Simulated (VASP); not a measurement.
# S (P6_3/mmc) in VASP: a series of runs

Runs on S. Level: PBE. Tasks: relaxation of cell and atoms, single point.

Everything below comes from runs of VASP 6.6.1. Logs are shortened: lines on timing, memory, paths and dates and some standing lists are left out, and cuts for length are marked.

## Step 1: The cell of the first run

It takes space group P6_3/mmc (No. 194, hexagonal). The conventional cell has a = 4.123 Å, b = 4.123 Å, c = 13.465 Å, α = 90.00°, β = 90.00°, γ = 120.00°. Within 3.3 Å of S (site symmetry 3m) lie 4 S at 2.52 Å. Within 3.3 Å of S (site symmetry 3m) lie 4 S at 2.52 Å.

This isn't the form of S at room conditions, which is orthorhombic, of S8 rings.

## Step 2: Relaxation of cell and atoms, PBE

File INCAR:

```
SYSTEM = S
PREC     = Accurate       ! precision mode
ENCUT    = 600            ! plane-wave cutoff, eV
EDIFF    = 1E-7           ! SCF threshold, eV
ISMEAR   = 0              ! smearing method
SIGMA    = 0.1            ! smearing width, eV
LREAL    = .FALSE.        ! projectors in reciprocal space
LASPH    = .TRUE.         ! aspherical terms in the spheres
NELM     = 100            ! most SCF steps
ALGO     = Normal         ! electronic algorithm
ISIF     = 3              ! what is computed and relaxed
LWAVE    = .FALSE.        ! write WAVECAR
LCHARG   = .FALSE.        ! write CHGCAR
GGA      = PE             ! functional
IBRION   = 2              ! ionic algorithm
NSW      = 90             ! ionic steps
EDIFFG   = -0.04          ! ionic threshold
```

File KPOINTS:

```
regular mesh
0
G
  6 6 2
  0 0 0
```

File POSCAR:

```
S
1.0
    4.1227917046      0.0000000000      0.0000000000
   -2.0613958522      3.5704423507      0.0000000000
    0.0000000000      0.0000000000     13.4649153968
S
8
Direct
    0.0000000000      0.0000000000      0.0937500000
    0.0000000000      0.0000000000      0.5937500000
    0.0000000000      0.0000000000      0.4062500000
    0.0000000000      0.0000000000      0.9062500000
    0.3333333333      0.6666666667      0.1562500000
    0.6666666667      0.3333333333      0.6562500000
    0.3333333333      0.6666666667      0.3437500000
    0.6666666667      0.3333333333      0.8437500000
```

Potentials or basis: VASP PAW PBE potentials, release 64 (S).

On the command line:

```
cat potpaw_PBE.64/S/POTCAR > POTCAR
mpirun -np 1 vasp_std > vasp.out
```

OUTCAR:

```text
SYSTEM = S
   PREC = Accurate
   ENCUT = 600
   EDIFF = 1E-7
   ISMEAR = 0
   LREAL = .FALSE.
   LASPH = .TRUE.
   NELM = 100
   ISIF = 3
   GGA = PE
   IBRION = 2
   NSW = 90
   EDIFFG = -0.04

 ion  position               nearest neighbor table
   1  0.000  0.000  0.094-   4 2.52   5 2.52   5 2.52   5 2.52
   2  0.000  0.000  0.594-   3 2.52   6 2.52   6 2.52   6 2.52
   3  0.000  0.000  0.406-   2 2.52   7 2.52   7 2.52   7 2.52
   4  0.000  0.000  0.906-   1 2.52   8 2.52   8 2.52   8 2.52
   5  0.333  0.667  0.156-   7 2.52   1 2.52   1 2.52   1 2.52
   6  0.667  0.333  0.656-   8 2.52   2 2.52   2 2.52   2 2.52
   7  0.333  0.667  0.344-   5 2.52   3 2.52   3 2.52   3 2.52
   8  0.667  0.333  0.844-   6 2.52   4 2.52   4 2.52   4 2.52

  LATTYP: Found a hexagonal cell.
 ALAT       =     4.1227917046
 C/A-ratio  =     3.2659703331

  Lattice vectors:

 A1 = (   4.1227917046,   0.0000000000,   0.0000000000)
 A2 = (  -2.0613958522,   3.5704423507,   0.0000000000)
 A3 = (   0.0000000000,   0.0000000000,  13.4649153968)

Analysis of symmetry for initial positions (statically):
=====================================================================
 Subroutine PRICEL returns:
 Original cell was already a primitive cell.

 Routine SETGRP: Setting up the symmetry group for a
 hexagonal supercell.

 Subroutine GETGRP returns: Found 24 space group operations
 (whereof 12 operations were pure point group operations)
 out of a pool of 24 trial point group operations.

The static configuration has the point symmetry D_3d.
 The point group associated with its full space group is D_6h.

Analysis of symmetry for dynamics (positions and initial velocities):
=====================================================================
 Subroutine PRICEL returns:
 Original cell was already a primitive cell.

 Routine SETGRP: Setting up the symmetry group for a
 hexagonal supercell.

 Subroutine GETGRP returns: Found 24 space group operations
 (whereof 12 operations were pure point group operations)
 out of a pool of 24 trial point group operations.

The dynamic configuration has the point symmetry D_3d.
 The point group associated with its full space group is D_6h.

 Subroutine INISYM returns: Found 24 space group operations
 (whereof 12 operations are pure point group operations),
 and found     1 'primitive' translations

----------------------------------------------------------------------------------------

                                     Primitive cell

  volume of cell :     198.2061

  direct lattice vectors                    reciprocal lattice vectors
     4.122791705  0.000000000  0.000000000     0.242554092  0.140038671  0.000000000
    -2.061395852  3.570442351  0.000000000     0.000000000  0.280077341  0.000000000
     0.000000000  0.000000000 13.464915397     0.000000000  0.000000000  0.074267084

  length of vectors
     4.122791705  4.122791705 13.464915397     0.280077341  0.280077341  0.074267084

  position of ions in fractional coordinates (direct lattice)
     0.000000000  0.000000000  0.093750000
     0.000000000  0.000000000  0.593750000
     0.000000000  0.000000000  0.406250000
     0.000000000  0.000000000  0.906250000
     0.333333333  0.666666667  0.156250000
     0.666666667  0.333333333  0.656250000
     0.333333333  0.666666667  0.343750000
     0.666666667  0.333333333  0.843750000

  ion indices of the primitive-cell ions
   primitive index   ion index
                 1           1
                 2           2
                 3           3
                 4           4
                 5           5
                 6           6
                 7           7
                 8           8

----------------------------------------------------------------------------------------

 KPOINTS: regular mesh

Automatic generation of k-mesh.
 Grid dimensions read from file:
 generate k-points for:    6    6    2

 Generating k-lattice:

  Cartesian coordinates                     Fractional coordinates (reciprocal lattice)
     0.040425682  0.023339778  0.000000000     0.166666667  0.000000000  0.000000000
     0.000000000  0.046679557  0.000000000     0.000000000  0.166666667  0.000000000
     0.000000000  0.000000000  0.037133542     0.000000000  0.000000000  0.500000000

  Length of vectors
     0.046679557  0.046679557  0.037133542

  Shift w.r.t. Gamma in fractional coordinates (k-lattice)
     0.000000000  0.000000000  0.000000000

 Subroutine IBZKPT returns following result:
 ===========================================

 Found     14 irreducible k-points:

 Following reciprocal coordinates:
            Coordinates               Weight
  0.000000  0.000000  0.000000      1.000000
  0.166667  0.000000  0.000000      6.000000
  0.333333  0.000000  0.000000      6.000000
  0.500000  0.000000  0.000000      3.000000
  0.166667  0.166667  0.000000      6.000000
  0.333333  0.166667  0.000000     12.000000
  0.333333  0.333333  0.000000      2.000000
  0.000000  0.000000  0.500000      1.000000
  0.166667  0.000000  0.500000      6.000000
  0.333333  0.000000  0.500000      6.000000
  0.500000  0.000000  0.500000      3.000000
  0.166667  0.166667  0.500000      6.000000
  0.333333  0.166667  0.500000     12.000000
  0.333333  0.333333  0.500000      2.000000
   k-points           NKPTS =     14   k-points in BZ     NKDIM =     14   number of bands    NBANDS=     29
   number of dos      NEDOS =    301   number of ions     NIONS =      8
   total plane-waves  NPLWV = 139968
   dimension x,y,z NGX =    36 NGY =   36 NGZ =  108
   dimension x,y,z NGXF=    72 NGYF=   72 NGZF=  216
   ions per type =               8
   NGX,Y,Z   is equivalent  to a cutoff of  14.52, 14.52, 13.33 a.u.
   NGXF,Y,Z  is equivalent  to a cutoff of  29.03, 29.03, 26.67 a.u.
 SYSTEM =  S
   PREC   = accura    normal or accurate (medium, high low for compatibility)
   ISTART =      0    job   : 0-new  1-cont  2-samecut
   ICHARG =      2    charge: 1-file 2-atom 10-const
   ISPIN  =      1    spin polarized calculation?
   LNONCOLLINEAR =      F non collinear calculations
   LSORBIT =      F    spin-orbit coupling
   LASPH  =      T    aspherical Exc in radial PAW
   ENCUT  =  600.0 eV  44.10 Ry    6.64 a.u.   8.23  8.23 26.89*2*pi/ulx,y,z
   NELM   =    100;   NELMIN=  2; NELMDL= -5     # of ELM steps
   EDIFF  = 0.1E-06   stopping-criterion for ELM
   LREAL  =      F    real-space projection
   EDIFFG = -.4E-01   stopping-criterion for IOM
   NSW    =     90    number of steps for IOM
   IBRION =      2    ionic relax: 0-MD 1-quasi-New 2-CG
   NFREE  =      1    steps in history (QN), initial steepest desc. (CG)
   ISIF   =      3    stress and relaxation
   ISYM   =      2    0-nonsym 1-usesym 2-fastsym
   POTIM  = 0.5000    time-step for ionic-motion
   TEBEG  =    0.0;   TEEND  =   0.0 temperature during run
   PSTRESS=    0.0 pullay stress
   NELECT =      48.0000    total number of electrons
   NUPDOWN=      -1.0000    fix difference up-down
   EMIN   =  10.00;   EMAX   =-10.00  energy-range for DOS
   EFERMI =   0.00;   METHOD = LEGACY
   ISMEAR =     0;   SIGMA  =   0.10  broadening in eV -4-tet -1-fermi 0-gaus
   EFERMI_NEDOS =   21; number of points for ismear=-14 and -15
   IALGO  =     38    algorithm
   IMIX   =      4    mixing-type and parameters
     AMIX     =   0.40;   BMIX     =  1.00
     AMIX_MAG =   1.60;   BMIX_MAG =  1.00
  volume/ion in A,a.u.               =      24.78       167.20
  Fermi-wavevector in a.u.,A,eV,Ry     =   1.020429  1.928332 14.167418  1.041276
  Thomas-Fermi vector in A             =   2.153998
   LORBIT       =      0    0 simple, 1 ext, 2 COOP (PROOUT), +10 PAW based schemes
   GGA     = PE    functional components
   LHFCALC =     F    Hartree Fock is set to
   AEXX    =    0.0000 exact exchange contribution
   IVDW    =     0    specifies the selected vdW correction
   LEPSILON=     F    determine dielectric tensor
   LRPA    =     F    only Hartree local field effects (RPA)
 conjugate gradient relaxation of ions
 non-spin polarized calculation
 Gauss-broadening in eV      SIGMA  =   0.10
  energy-cutoff  :      600.00
  volume of cell :      198.21
 maximum number of plane-waves:      6654
 NGX is ok and might be reduce to    36

--------------------------------------- Ionic step        1  -------------------------------------------

 number of electron      48.0000002 magnetization

 Free energy of the ion-electron system (eV)
  ---------------------------------------------------
  ext. energy  EPLUGINS =         0.00000000
  ---------------------------------------------------
  free energy    TOTEN  =       -24.63976352 eV

  energy without entropy =      -24.57017561  energy(sigma->0) =      -24.60496956

------------------------ aborting loop because EDIFF is reached ----------------------------------------

  FORCE on cell =-STRESS in cart. coord.  units (eV):
  Direction    XX          YY          ZZ          XY          YZ          ZX
  --------------------------------------------------------------------------------------
  -------------------------------------------------------------------------------------
  Total       -1.5455313     -1.5455313      0.1757689     -0.0000000      0.0000000      0.0000000
  in kB      -12.4931327    -12.4931327      1.4208085     -0.0000000      0.0000000      0.0000000
  external PRESSURE =      -7.8551523 kB  Pullay stress =       0.0000000 kB
[... 107 lines left out ...]
  FREE ENERGIE OF THE ION-ELECTRON SYSTEM (eV)
  ---------------------------------------------------
  free  energy   TOTEN  =       -25.2863716017 eV

  energy  without entropy=      -25.2595158022  energy(sigma->0) =      -25.27294370

 E-fermi :   5.9776     XC(G=0):  -9.5341

 val. band max:        5.9642608992   @ k =   0.3333   0.0000   0.0000
 cond. band min:       6.0102173413   @ k =   0.0000   0.0000   0.0000
 fundamental gap:      0.0459564421
 Fermi energy:         5.9776126725

 k-point     1 :       0.0000    0.0000    0.0000
  band No.  band energies     occupation
      1     -12.7262      2.00000
      2     -12.6587      2.00000
      3     -12.1549      2.00000
      4     -12.0662      2.00000
      5      -3.4609      2.00000
      6      -3.0732      2.00000
[... 437 lines left out ...]
     28       7.2278      0.00000
     29       8.8030      0.00000

[... ionic steps 4 to 26 ...]

--------------------------------------- Ionic step       27  -------------------------------------------

 number of electron      48.0000014 magnetization

------------------------ aborting loop because EDIFF is reached ----------------------------------------

  FORCE on cell =-STRESS in cart. coord.  units (eV):
  Direction    XX          YY          ZZ          XY          YZ          ZX
  --------------------------------------------------------------------------------------
  -------------------------------------------------------------------------------------
  Total        0.1717069      0.1717069      0.6776632      0.0000000      0.0000000      0.0000000
  in kB        1.1682389      1.1682389      4.6106043      0.0000000      0.0000000      0.0000000
  external PRESSURE =       2.3156940 kB  Pullay stress =       0.0000000 kB
[... 69 lines left out ...]
  energy  without entropy=      -27.8994013635  energy(sigma->0) =      -27.90561505

--------------------------------------- Ionic step       29  -------------------------------------------

 number of electron      48.0000006 magnetization

 Free energy of the ion-electron system (eV)
  ---------------------------------------------------
  ext. energy  EPLUGINS =         0.00000000
  ---------------------------------------------------
  free energy    TOTEN  =       -27.91968726 eV

  energy without entropy =      -27.90702169  energy(sigma->0) =      -27.91335448

 E-fermi :   1.9022     XC(G=0):  -7.4427

 val. band max:        1.6613381325   @ k =   0.0000   0.0000   0.0000
 cond. band min:       1.9029138902   @ k =   0.1667   0.0000   0.0000
 fundamental gap:      0.2415757577
 Fermi energy:         1.9022424385

 k-point     1 :       0.0000    0.0000    0.0000
  band No.  band energies     occupation
      1     -14.4448      2.00000
      2     -14.4312      2.00000
      3     -14.4102      2.00000
      4     -14.3962      2.00000
      5      -7.3842      2.00000
      6      -7.3289      2.00000
[... 472 lines left out ...]
  FREE ENERGIE OF THE ION-ELECTRON SYSTEM (eV)
  ---------------------------------------------------
  free  energy   TOTEN  =       -27.9196872619 eV

  energy  without entropy=      -27.9070216890  energy(sigma->0) =      -27.91335448

 reached required accuracy - stopping structural energy minimisation
```

Wall time 35 min (1 thread of AMD EPYC 9R14 (Zen 4), shared host); peak memory 0.37 GiB.

Results:

| Property | Result |
| --- | --- |
| Free energy | -27.9197 eV |
| Relaxed volume | 30.10 Å³/atom |
| Relaxed cell | a = 3.894 Å, b = 3.894 Å, c = 18.340 Å, α = 90.00°, β = 90.00°, γ = 120.00° |
| Space group after relaxing (to 0.1 Å) | P6_3/mmc (No. 194) |
| Energy gained by relaxing | 410.0 meV/atom |
| Ionic steps | 29 |
| Pressure after relaxing | 0.2 GPa |
| Largest force after relaxing | 0.022 eV/Å |

Forces on the atoms (eV/Å):
```
S    0.000  0.000  0.022
S    0.000  0.000  0.022
S    0.000  0.000 -0.022
S    0.000  0.000 -0.022
S    0.000  0.000  0.007
S    0.000  0.000  0.007
S    0.000  0.000 -0.007
S    0.000  0.000 -0.007
```

Step by step:
```
step  energy change (eV)  largest force (eV/Å)  pressure (GPa)  volume (Å³)
   1              0.0000                0.6921           -0.79       198.21
   2             -0.1947                1.3613           -0.22       194.73
   3             -0.6466                1.5181            0.86       188.66
   4             -1.3529                1.7327            5.43       176.76
   5              0.7005                1.3859           22.68       154.00
   6             -1.4065                1.6358            7.07       173.70
   7             -1.4234                1.6101            7.23       173.50
   8             -1.4653                1.5224            7.72       172.89
   9             -1.5058                1.3091            8.76       171.67
  10             -1.5530                1.2773            8.54       172.29
  11             -1.6885                1.1811            7.88       174.17
  12             -1.9312                0.9896            6.60       177.96
  13             -2.3095                0.6288            4.34       185.69
  14             -2.6975                0.4478            0.85       201.74
  15             -2.7430                0.5145           -0.24       209.26
  16             -2.7446                0.5280           -0.58       212.18
  17             -2.8337                0.5345           -0.34       212.76
  18             -3.0360                0.4821            0.69       214.29
  19             -3.0983                0.2982            3.26       216.41
  20             -3.1293                0.3558            2.40       215.86
  21             -3.2151                0.0915            1.32       223.08
  22             -3.2403                0.2591            0.34       230.17
  23             -3.2404                0.2455            0.39       229.79
  24             -3.2517                0.1900            0.19       231.59
  25             -3.2614                0.0742           -0.23       235.45
  26             -3.2672                0.0560            0.08       235.48
  27             -3.2679                0.0904            0.23       235.49
  28             -3.2721                0.0700            0.22       236.83
  29             -3.2799                0.0220            0.19       240.83
```

Final structure:
```xyz
8
Lattice="3.8939 0.0000 0.0000 -1.9470 3.3722 0.0000 0.0000 0.0000 18.3401" Properties=species:S:1:pos:R:3 pbc="T T T"
S     0.0000    0.0000    1.9013
S     0.0000    0.0000   11.0713
S    -1.9470    3.3722    7.2688
S    -1.9470    3.3722   16.4388
S     0.0000    2.2482    2.4791
S     1.9470    1.1241   11.6491
S     0.0000    2.2482    6.6910
S     1.9470    1.1241   15.8610
```

Caveat: the volume moved by over 15 % at a fixed basis, so the end points are rough; the highest band isn't always empty, so the run may have too few bands; this functional lacks dispersion, which binds layers or chains, so the pressure and a relaxed spacing across them are unreliable.

## Step 3: Single point, PBE

This run uses another cell than the first one, of 32.46 Å³/atom.

File INCAR:

```
  ALGO = Normal
  EDIFF = 1E-7
  ENCUT = 520
  GGA = PE
  ISIF = 2
  ISMEAR = 0
  LASPH = T
  LCHARG = F
  LREAL = F
  LWAVE = F
  NBANDS = 34
  NELM = 100
  PREC = Accurate
  SIGMA = 0.1
```

File KPOINTS:

```
k-points
0
Gamma
  12 12 2
```

File POSCAR:

```
S
1.0
    3.9380159838      0.0000000000      0.0000000000
   -1.9690079919      3.4104218825      0.0000000000
    0.0000000000      0.0000000000     19.3379179212
S
8
Direct
    0.0000000000      0.0000000000      0.1096697099
    0.0000000000      0.0000000000      0.6096697099
    0.0000000000      0.0000000000      0.3903302901
    0.0000000000      0.0000000000      0.8903302901
    0.3333333333      0.6666666667      0.1378060085
    0.6666666667      0.3333333333      0.6378060085
    0.3333333333      0.6666666667      0.3621939915
    0.6666666667      0.3333333333      0.8621939915
```

Potentials or basis: VASP PAW PBE potentials, release 64 (S).

On the command line:

```
cat potpaw_PBE.64/S/POTCAR > POTCAR
mpirun -np 1 vasp_std > vasp.out
```

Wall time 4.8 min (1 thread of AMD EPYC 9R14 (Zen 4), shared host); peak memory 0.44 GiB.

It converged, with:

```
Free energy            : -27.8452 eV
Pressure               : -0.1 GPa
Largest force          : 0.013 eV/Å
Band gap on the k mesh : zero (bands 24 and 25 overlap by 0.64 eV)
```

Forces in eV/Å, atoms in the order of the input:
```
S    0.000  0.000  0.013
S    0.000  0.000  0.013
S    0.000  0.000 -0.013
S    0.000  0.000 -0.013
S    0.000  0.000 -0.013
S    0.000  0.000 -0.013
S    0.000  0.000  0.013
S    0.000  0.000  0.013
```

Levels at points of the mesh, in eV from the Fermi level:
| k point | band 20 | band 21 | band 22 | band 23 | band 24 | band 25 | band 26 | band 27 | band 28 | band 29 |
| --- | --- | --- | --- | --- | --- | --- | --- | --- | --- | --- |
| (0.00, 0.00, 0.00) | -3.56 | -0.35 | -0.07 | -0.07 | -0.06 | -0.06 | -0.06 | -0.06 | -0.05 | -0.05 |
| (0.50, 0.00, 0.00) | -2.04 | -1.99 | -1.85 | -1.85 | -1.77 | 2.67 | 2.72 | 2.72 | 2.73 | 2.73 |
| (0.00, 0.00, 0.50) | -3.62 | -0.25 | -0.25 | -0.07 | -0.07 | -0.07 | -0.07 | -0.05 | -0.05 | -0.05 |
| (0.50, 0.00, 0.50) | -2.11 | -1.93 | -1.93 | -1.79 | -1.79 | 2.68 | 2.68 | 2.73 | 2.73 | 2.76 |

Caveat: this functional lacks dispersion, which binds layers or chains, so the pressure and a relaxed spacing across them are unreliable.

The gap in the log of VASP goes by the Fermi energy; the results here count the filled bands.

A closer look at the VASP input:

There is a warning in the output of one of the VASP runs behind these results (S, PBE, 6×6×2 mesh):

```
Your highest band is occupied at some k-points! Unless you are
performing a calculation for an insulator or semiconductor, without
unoccupied bands, you have included TOO FEW BANDS!! Please increase
the parameter NBANDS in file INCAR to ensure that the highest band
is unoccupied at all k-points. It is always recommended to include
a few unoccupied bands to accelerate the convergence of
molecular-dynamics runs (even for insulators or semiconductors),
since the presence of unoccupied bands improves wavefunction
prediction and helps to suppress 'band-crossings'.
```

With 29 bands the highest one wasn't always empty. A run without an empty band can't tell whether further states should be occupied, and if they should, its results are off.

The run was repeated with this line in the INCAR, all else as before:

```
NBANDS = 41
```

The warning no longer appears.

|  | first run | second run |
| --- | --- | --- |
| energy per atom, σ → 0 (eV) | -3.4892 | -3.4930 |
| relaxed volume per atom (Å³) | 30.10 | 31.33 |
| relaxed length of the first cell vector (Å) | 3.894 | 3.900 |
| relaxed length of the third cell vector (Å) | 18.340 | 19.029 |

With the change the relaxed volume per atom grows by 1.23 Å³ (4.1 %) and the energy per atom falls by 0.0038 eV. A relaxation stops anywhere within its force threshold, so in a soft cell part of that change may come from there. As far as this setting goes, the second run's values are the better ones. But the second run ends far from its input cell, whose plane waves it kept, so it should be relaxed again from there. The other settings and the input cell are as before, and weren't tested.

Both runs used VASP 6.6.1, the later one in a build with local bug fixes that don't change this comparison. The second took 50 min on one core of an Intel Xeon Platinum 8259CL, on a shared host.
